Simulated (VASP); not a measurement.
Wanted: the native input for a VASP 6.6.1 run.

| Item | Value |
| --- | --- |
| Task | relaxation of cell and atoms |
| Functional | PBE |
| Potentials or basis | VASP PAW PBE potentials, release 64 (Cr_pv, Cd) |
| Cutoff | 600 eV |
| k mesh | 6 × 6 × 6 |
| Occupations | gaussian, width 0.1 eV |
| Spin | collinear spin, ferromagnetic start |
| Starting moments | [1.33, 1.33, 0.0] μB |
| Dipole correction | no |
| Further INCAR settings | ALGO = Normal; EDIFF = 1e-06; IBRION = 2; EDIFFG = -0.04; NSW = 90; ISIF = 3 |

The structure of Cr2Cd lies in POSCAR:

```
Cr2Cd
1.0
    0.0000000000      2.8502072833      2.8502072833
    2.8502072833      0.0000000000      2.8502072833
    2.8502072833      2.8502072833      0.0000000000
Cr Cd
2 1
Direct
    0.2500000000      0.2500000000      0.2500000000
    0.7500000000      0.7500000000      0.7500000000
    0.0000000000      0.0000000000      0.0000000000
```

These files were run (other wordings do the same):

INCAR

```
SYSTEM = Cr2Cd
PREC = Accurate ; ENCUT = 600
EDIFF = 1E-6 ; ISMEAR = 0
SIGMA = 0.1 ; LREAL = .False.
LASPH = .True. ; NELM = 150
ALGO = Normal ; ISIF = 3
LWAVE = .False. ; LCHARG = .False.
ISPIN = 2 ; MAGMOM = 1.33 1.33 0
LORBIT = 11 ; LMAXMIX = 4
GGA = PE ; IBRION = 2
NSW = 90 ; EDIFFG = -0.04
```

KPOINTS

```
Automatic mesh
0
Gamma
  6 6 6
  0 0 0
```

Potentials or basis: VASP PAW PBE potentials, release 64 (Cr_pv, Cd).

Launch:

```console
$ cat potpaw_PBE.64/Cr_pv/POTCAR potpaw_PBE.64/Cd/POTCAR > POTCAR
$ mpirun -np 1 vasp_std > vasp.out
```

Results of the run:

| Quantity | Value |
| --- | --- |
| Relaxed volume | 22.86 Å³/atom |
| Relaxed cell | a = 4.594 Å, b = 4.594 Å, c = 4.594 Å, α = 60.00°, β = 60.00°, γ = 60.00° |
| Space group after relaxing (to 0.1 Å) | Fm-3m (No. 225) |
| Energy gained by relaxing | 671.9 meV/atom |
| Ionic steps | 5 |
| Pressure after relaxing | -0.1 GPa |
| Net moment | 8.87 μB per cell |
| Site moments | Cr +3.87; Cd +0.05 μB |
| Valence electrons inside the program's atomic spheres | Cr 10.48; Cd 10.45 |

Caveat: the volume moved by over 15 % at a fixed basis, so the end points are rough; the highest band isn't always empty, so the run may have too few bands.

It took 2.5 min on 1 thread of Intel(R) Xeon(R) Platinum 8259CL CPU @ 2.50GHz (Skylake/Cascade Lake) (shared host), peak memory 0.22 GiB.

A closer look at the VASP input:

The output of the VASP run above holds a warning:

```
Your highest band is occupied at some k-points! Unless you are
performing a calculation for an insulator or semiconductor, without
unoccupied bands, you have included TOO FEW BANDS!! Please increase
the parameter NBANDS in file INCAR to ensure that the highest band
is unoccupied at all k-points. It is always recommended to include
a few unoccupied bands to accelerate the convergence of
molecular-dynamics runs (even for insulators or semiconductors),
since the presence of unoccupied bands improves wavefunction
prediction and helps to suppress 'band-crossings'.
```

With 23 bands the highest one wasn't always empty. A run without an empty band can't tell whether further states should be occupied, and if they should, its results are off.

So the calculation was run again with this line in the INCAR, and nothing else changed:

```
NBANDS = 33
```

The warning no longer appears.

|  | first run | second run |
| --- | --- | --- |
| relaxed volume per atom (Å³) | 22.86 | 22.87 |
| relaxed length of the first cell vector (Å) | 4.594 | 4.595 |
| size of the cell's net moment (μB) | 8.87 | 8.88 |

Here the values hardly move, which could only be known by checking.

Both runs used VASP 6.6.1, the later one in a build with local bug fixes. The second took 151 s on one core of an Intel Xeon 6975P-C, on a shared host.
